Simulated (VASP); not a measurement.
# TiB2 (P6/mmm) in VASP: settings compared, part 2 of 2

VASP 6.6.1. The steps go on from the part before.

### Step 4. Single point, PBEsol

INCAR

```
PREC = Accurate ; ENCUT = 520
EDIFF = 1E-6 ; ISMEAR = 0
SIGMA = 0.1 ; LREAL = False
LASPH = True ; NELM = 80
ALGO = Normal ; ISIF = 2
LWAVE = False ; LCHARG = False
GGA = PS
```

KPOINTS

```
Automatic mesh
0
Gamma
  15 15 14
```

POSCAR

```
TiB2
1.0
    3.0259273100      0.0000000000      0.0000000000
   -1.5129636600      2.6205299200      0.0000000000
    0.0000000000      0.0000000000      3.2287677100
Ti B
1 2
Direct
    0.0000000000      0.0000000000      0.0000000000
    0.3333333300      0.6666666700      0.5000000000
    0.6666666700      0.3333333300      0.5000000000
```

Started as:

```
cat potpaw_PBE.64/Ti_sv/POTCAR potpaw_PBE.64/B/POTCAR > POTCAR
mpirun -np 1 vasp_std > vasp.out
```

Wall time 27 s (1 thread of Intel Xeon Platinum 8488C (Sapphire Rapids), shared host); peak memory 0.19 GiB.

Results (log left out):

```yaml
Free_energy: -25.7852 eV
Pressure: -4.2 GPa
Band_gap_on_the_k_mesh: none (metal or under the smearing width)
```

Stress tensor (GPa, compression positive):
```
-3.06  0.00  0.00
 0.00 -3.06  0.00
 0.00  0.00 -6.60
```

Levels at points of the mesh, in eV from the Fermi level:
```
           k point  band 6  band 7  band 8  band 9  band 10  band 11  band 12  band 13
(0.00, 0.00, 0.00)   -2.61   -2.61   -2.34   -2.18     1.88     1.88     3.66     3.66
(0.00, 0.00, 0.50)   -7.65   -0.54   -0.54   -0.20    -0.20     0.41     0.41     1.60
```

Caveat: the PAW data sets were made with another functional, which shifts forces and pressure a little.

### Step 5. Relaxation of cell and atoms, PBEsol

INCAR

```
  PREC = Accurate
  ENCUT = 580
  EDIFF = 1E-7
  ISMEAR = 0
  SIGMA = 0.1
  LREAL = F
  LASPH = T
  NELM = 80
  ALGO = Normal
  ISIF = 3
  LWAVE = F
  LCHARG = F
  GGA = PS
  IBRION = 2
  NSW = 90
  EDIFFG = -0.005
```

KPOINTS

```
regular mesh
0
Gamma
  15 15 14
```

POSCAR is that of step 4.

Potentials or basis: VASP PAW PBE potentials, release 64 (Ti, B).

Started as:

```
cat potpaw_PBE.64/Ti/POTCAR potpaw_PBE.64/B/POTCAR > POTCAR
mpirun -np 1 vasp_std > vasp.out
```

OUTCAR:

```text
PREC = Accurate
   ENCUT = 580
   EDIFF = 1E-7
   ISMEAR = 0
   LREAL = F
   LASPH = T
   NELM = 80
   ISIF = 3
   GGA = PS
   IBRION = 2
   NSW = 90
   EDIFFG = -0.005

 ion  position               nearest neighbor table
   1  0.000  0.000  0.000-   2 2.38   3 2.38   2 2.38   3 2.38   3 2.38   3 2.38   2 2.38   2 2.38
                             3 2.38   3 2.38   2 2.38   2 2.38
   2  0.333  0.667  0.500-   3 1.75   3 1.75   3 1.75   1 2.38   1 2.38   1 2.38   1 2.38   1 2.38
                             1 2.38
   3  0.667  0.333  0.500-   2 1.75   2 1.75   2 1.75   1 2.38   1 2.38   1 2.38   1 2.38   1 2.38
                             1 2.38

  LATTYP: Found a hexagonal cell.
 ALAT       =     3.0259273100
 C/A-ratio  =     1.0670341285

  Lattice vectors:

 A1 = (   3.0259273100,   0.0000000000,   0.0000000000)
 A2 = (  -1.5129636600,   2.6205299200,   0.0000000000)
 A3 = (   0.0000000000,   0.0000000000,   3.2287677100)

Analysis of symmetry for initial positions (statically):
=====================================================================
 Subroutine PRICEL returns:
 Original cell was already a primitive cell.

 Routine SETGRP: Setting up the symmetry group for a
 hexagonal supercell.

 Subroutine GETGRP returns: Found 24 space group operations
[... 316 lines left out ...]
--------------------------------------- Ionic step        5  -------------------------------------------

 number of electron      10.0000000 magnetization

 Free energy of the ion-electron system (eV)
  ---------------------------------------------------
  ext. energy  EPLUGINS =         0.00000000
  ---------------------------------------------------
  free energy    TOTEN  =       -25.68403443 eV

  energy without entropy =      -25.68211975  energy(sigma->0) =      -25.68307709

 E-fermi :   6.4510     XC(G=0): -12.6374

 val. band max:        6.4441895328   @ k =   0.2667   0.2000   0.0000
 cond. band min:       6.4529097993   @ k =   0.0000   0.0000   0.3571
 fundamental gap:      0.0087202665
 Fermi energy:         6.4509571494

 k-point     1 :       0.0000    0.0000    0.0000
  band No.  band energies     occupation
      1      -7.1126      2.00000
      2       3.7612      2.00000
      3       3.7612      2.00000
      4       4.2677      2.00000
      5       4.2759      2.00000
      6       8.3388      0.00000
      7       8.3388      0.00000
      8      10.2326      0.00000
      9      10.2326      0.00000
[... 265 lines left out ...]
 k-point    24 :       0.4000    0.2000    0.0000
  band No.  band energies     occupation
      1      -2.4893      2.00000
      2      -2.4114      2.00000
      3       0.5554      2.00000
      4       3.7397      2.00000
      5       5.8715      2.00000
      6       6.3989      1.53871
      7       8.4663      0.00000
      8       9.1342      0.00000
      9      12.3004      0.00000

 [... further k-points ...]

------------------------ aborting loop because EDIFF is reached ----------------------------------------

  FORCE on cell =-STRESS in cart. coord.  units (eV):
  Direction    XX          YY          ZZ          XY          YZ          ZX
  --------------------------------------------------------------------------------------
  -------------------------------------------------------------------------------------
  Total        0.0020800      0.0020800      0.0027789     -0.0000000     -0.0000000      0.0000000
  in kB        0.1321579      0.1321579      0.1765658     -0.0000000     -0.0000000      0.0000000
  external PRESSURE =       0.1469605 kB  Pullay stress =       0.0000000 kB
[... 18 lines left out ...]
  FREE ENERGIE OF THE ION-ELECTRON SYSTEM (eV)
  ---------------------------------------------------
  free  energy   TOTEN  =       -25.6840344315 eV

  energy  without entropy=      -25.6821197499  energy(sigma->0) =      -25.68307709

 reached required accuracy - stopping structural energy minimisation
```

OSZICAR:

```text
N       E                     dE             d eps       ncg     rms          rms(c)
DAV:   1     0.295826925234E+02    0.29583E+02   -0.49773E+03  3928   0.113E+03
DAV:   2    -0.273530263020E+02   -0.56936E+02   -0.54546E+02  4194   0.174E+02
DAV:   3    -0.305971516352E+02   -0.32441E+01   -0.32072E+01  5303   0.492E+01
[... 37 lines left out ...]
       N       E                     dE             d eps       ncg     rms          rms(c)
DAV:   1    -0.256840363336E+02   -0.63143E-05   -0.14132E-04  3888   0.104E-01    0.800E-03
DAV:   2    -0.256840347034E+02    0.16303E-05   -0.18099E-05  5232   0.461E-02    0.728E-03
DAV:   3    -0.256840344687E+02    0.23469E-06   -0.93770E-07  4676   0.115E-02    0.279E-03
DAV:   4    -0.256840344315E+02    0.37185E-07   -0.16346E-07  2610   0.364E-03
   5 F= -.25684034E+02 E0= -.25683077E+02  d E =-.648436E-03
```

Run time: 65 s. Hardware: 1 thread of Intel Xeon Platinum 8488C (Sapphire Rapids), shared host; peak memory 0.21 GiB.

What came out:

```yaml
Free_energy: -25.6840 eV
Relaxed_volume: 8.41 Å³/atom
Relaxed_cell: a = 3.021 Å, b = 3.021 Å, c = 3.191 Å, α = 90.00°, β = 90.00°, γ = 120.00°
Space_group_after_relaxing_to_0.05_Å: P6/mmm (No. 191)
Energy_gained_by_relaxing: 2.1 meV/atom
Ionic_steps: 5
Pressure_after_relaxing: 0.0 GPa
Band_gap_on_the_k_mesh: none (metal or under the smearing width)
```

Step by step:
| step | energy change (eV) | largest force (eV/Å) | pressure (GPa) | volume (Å³) |
| --- | --- | --- | --- | --- |
| 1 | 0.0000 | 0.0000 | -3.75 | 25.60 |
| 2 | -0.0019 | 0.0000 | 4.02 | 24.87 |
| 3 | -0.0057 | 0.0000 | 0.44 | 25.19 |
| 4 | -0.0063 | 0.0000 | -0.02 | 25.22 |
| 5 | -0.0063 | 0.0000 | 0.01 | 25.22 |

Final structure:
```
CELL_PARAMETERS angstrom
3.02069 0.00000 0.00000
-1.51034 2.61599 0.00000
0.00000 0.00000 3.19107
ATOMIC_POSITIONS crystal
Ti 0.00000 0.00000 0.00000
B 0.33333 0.66667 0.50000
B 0.66667 0.33333 0.50000
```

Caveat: the PAW data sets were made with another functional, which shifts forces and pressure a little.

### Step 6. Relaxation of cell and atoms, PBEsol

Edit INCAR of step 5 so:

```diff
@@ -1,3 +1,3 @@
   PREC = Accurate
-  ENCUT = 580
+  ENCUT = 480
   EDIFF = 1E-7
```

KPOINTS is that of step 5.

POSCAR is that of step 5.

Potentials or basis: VASP PAW PBE potentials, release 64 (Ti_sv, B_s).

Started as:

```
cat potpaw_PBE.64/Ti_sv/POTCAR potpaw_PBE.64/B_s/POTCAR > POTCAR
mpirun -np 1 vasp_std > vasp.out
```

Run time: 2.5 min. Hardware: 1 thread of Intel Xeon Platinum 8488C (Sapphire Rapids), shared host; peak memory 0.19 GiB.

The run converged. Its results:

```yaml
Free_energy: -25.7830 eV
Relaxed_volume: 8.39 Å³/atom
Relaxed_cell: a = 3.020 Å, b = 3.020 Å, c = 3.186 Å, α = 90.00°, β = 90.00°, γ = 120.00°
Space_group_after_relaxing_to_0.05_Å: P6/mmm (No. 191)
Energy_gained_by_relaxing: 2.7 meV/atom
Ionic_steps: 5
Pressure_after_relaxing: 0.0 GPa
Band_gap_on_the_k_mesh: none (metal or under the smearing width)
```

Step by step:
| step | energy change (eV) | largest force (eV/Å) | pressure (GPa) | volume (Å³) |
| --- | --- | --- | --- | --- |
| 1 | 0.0000 | 0.0000 | -4.14 | 25.60 |
| 2 | -0.0033 | 0.0000 | 4.09 | 24.79 |
| 3 | -0.0073 | 0.0000 | 0.49 | 25.13 |
| 4 | -0.0081 | 0.0000 | -0.04 | 25.16 |
| 5 | -0.0081 | 0.0000 | 0.00 | 25.16 |

Final structure:
```
CELL_PARAMETERS angstrom
3.01955 0.00000 0.00000
-1.50977 2.61500 0.00000
0.00000 0.00000 3.18583
ATOMIC_POSITIONS crystal
Ti 0.00000 0.00000 0.00000
B 0.33333 0.66667 0.50000
B 0.66667 0.33333 0.50000
```

Levels at points of the mesh, in eV from the Fermi level:
| k point | band 5 | band 6 | band 7 | band 8 | band 9 | band 10 | band 11 | band 12 | band 13 |
| --- | --- | --- | --- | --- | --- | --- | --- | --- | --- |
| (0.00, 0.00, 0.00) | -13.59 | -2.72 | -2.72 | -2.22 | -2.19 | 1.94 | 1.94 | 3.82 | 3.82 |
| (0.00, 0.00, 0.50) | -11.54 | -7.71 | -0.58 | -0.58 | -0.27 | -0.27 | 0.42 | 0.42 | 1.78 |

Caveat: the PAW data sets were made with another functional, which shifts forces and pressure a little.

### Step 7. Relaxation of cell and atoms, RPBE

Edit INCAR of step 6 so:

```diff
@@ -1,3 +1,3 @@
   PREC = Accurate
-  ENCUT = 480
+  ENCUT = 600
   EDIFF = 1E-7
@@ -12,3 +12,3 @@
   LCHARG = F
-  GGA = PS
+  GGA = RP
   IBRION = 2
```

KPOINTS is that of step 6.

POSCAR is that of step 6.

Potentials or basis: VASP PAW PBE potentials, release 64 (Ti_sv, B).

Started as:

```
cat potpaw_PBE.64/Ti_sv/POTCAR potpaw_PBE.64/B/POTCAR > POTCAR
mpirun -np 1 vasp_std > vasp.out
```

Wall time 2.7 min (1 thread of Intel Xeon Platinum 8488C (Sapphire Rapids), shared host); peak memory 0.22 GiB.

Results (log left out):

* Free energy: -23.3321 eV
* Relaxed volume: 8.72 Å³/atom
* Relaxed cell: a = 3.050 Å, b = 3.050 Å, c = 3.248 Å, α = 90.00°, β = 90.00°, γ = 120.00°
* Space group after relaxing (to 0.05 Å): P6/mmm (No. 191)
* Energy gained by relaxing: 3.1 meV/atom
* Ionic steps: 7
* Pressure after relaxing: -0.1 GPa
* Band gap on the k mesh: none (metal or under the smearing width)

Step by step:
```csv
step,energy change (eV),largest force (eV/Å),pressure (GPa),volume (Å³)
1,0.0000,0.0000,5.46,25.60
2,-0.0004,0.0000,-4.94,26.70
3,-0.0093,0.0000,0.01,26.15
4,-0.0093,0.0000,0.12,26.14
5,-0.0093,0.0000,0.10,26.14
6,-0.0093,0.0000,0.10,26.14
7,-0.0093,0.0000,-0.06,26.16
```

Final structure:
```yaml
crystal:
  lattice:
    - [3.04958, 0.00000, 0.00000]
    - [-1.52479, 2.64101, 0.00000]
    - [0.00000, 0.00000, 3.24807]
  atoms:
    - { symbol: Ti, position: [0.00000, 0.00000, 0.00000] }
    - { symbol: B, position: [0.33333, 0.66667, 0.50000] }
    - { symbol: B, position: [0.66667, 0.33333, 0.50000] }
```

Levels at points of the mesh, in eV from the Fermi level:
```csv
k point,band 5,band 6,band 7,band 8,band 9,band 10,band 11,band 12,band 13
"(0.00, 0.00, 0.00)",-13.50,-2.59,-2.59,-2.36,-2.10,1.81,1.81,3.55,3.55
"(0.00, 0.00, 0.50)",-11.64,-7.58,-0.58,-0.58,-0.21,-0.21,0.40,0.40,1.58
```

Caveat: the PAW data sets were made with another functional, which shifts forces and pressure a little.

### Step 8. Summary

```csv
task,level,potentials or basis,cell,k mesh,cutoff (eV),mesh quality,gap on the mesh (eV),pressure (GPa),relaxed volume (Å³/atom)
relaxation of cell and atoms,PBEsol,"VASP PAW PBE potentials, release 64 (Ti_sv, B)",relaxed,6 × 6 × 6,600,coarse,none,0.0,8.38
single point,PBEsol,"VASP PAW PBE potentials, release 64 (Ti_sv, B)",as given,15 × 15 × 14,520,not flagged,none,-4.2,-
relaxation of cell and atoms,PBEsol,"VASP PAW PBE potentials, release 64 (Ti, B)",relaxed,15 × 15 × 14,580,not flagged,none,0.0,8.41
relaxation of cell and atoms,PBEsol,"VASP PAW PBE potentials, release 64 (Ti_sv, B_s)",relaxed,15 × 15 × 14,480,not flagged,none,0.0,8.39
relaxation of cell and atoms,RPBE,"VASP PAW PBE potentials, release 64 (Ti_sv, B)",relaxed,15 × 15 × 14,600,not flagged,none,-0.1,8.72
```

Alike in all rows: no spin polarisation; smearing gaussian 0.1 eV.

Caveats: some runs use coarse meshes; the PAW data sets were made with another functional, which shifts forces and pressure a little.

Total energies depend on the potentials used, so only differences within one code and one set of settings carry meaning.

The «fundamental gap» in VASP's log is the distance between the sampled levels on either side of the Fermi energy, which even a metal has on a finite mesh.
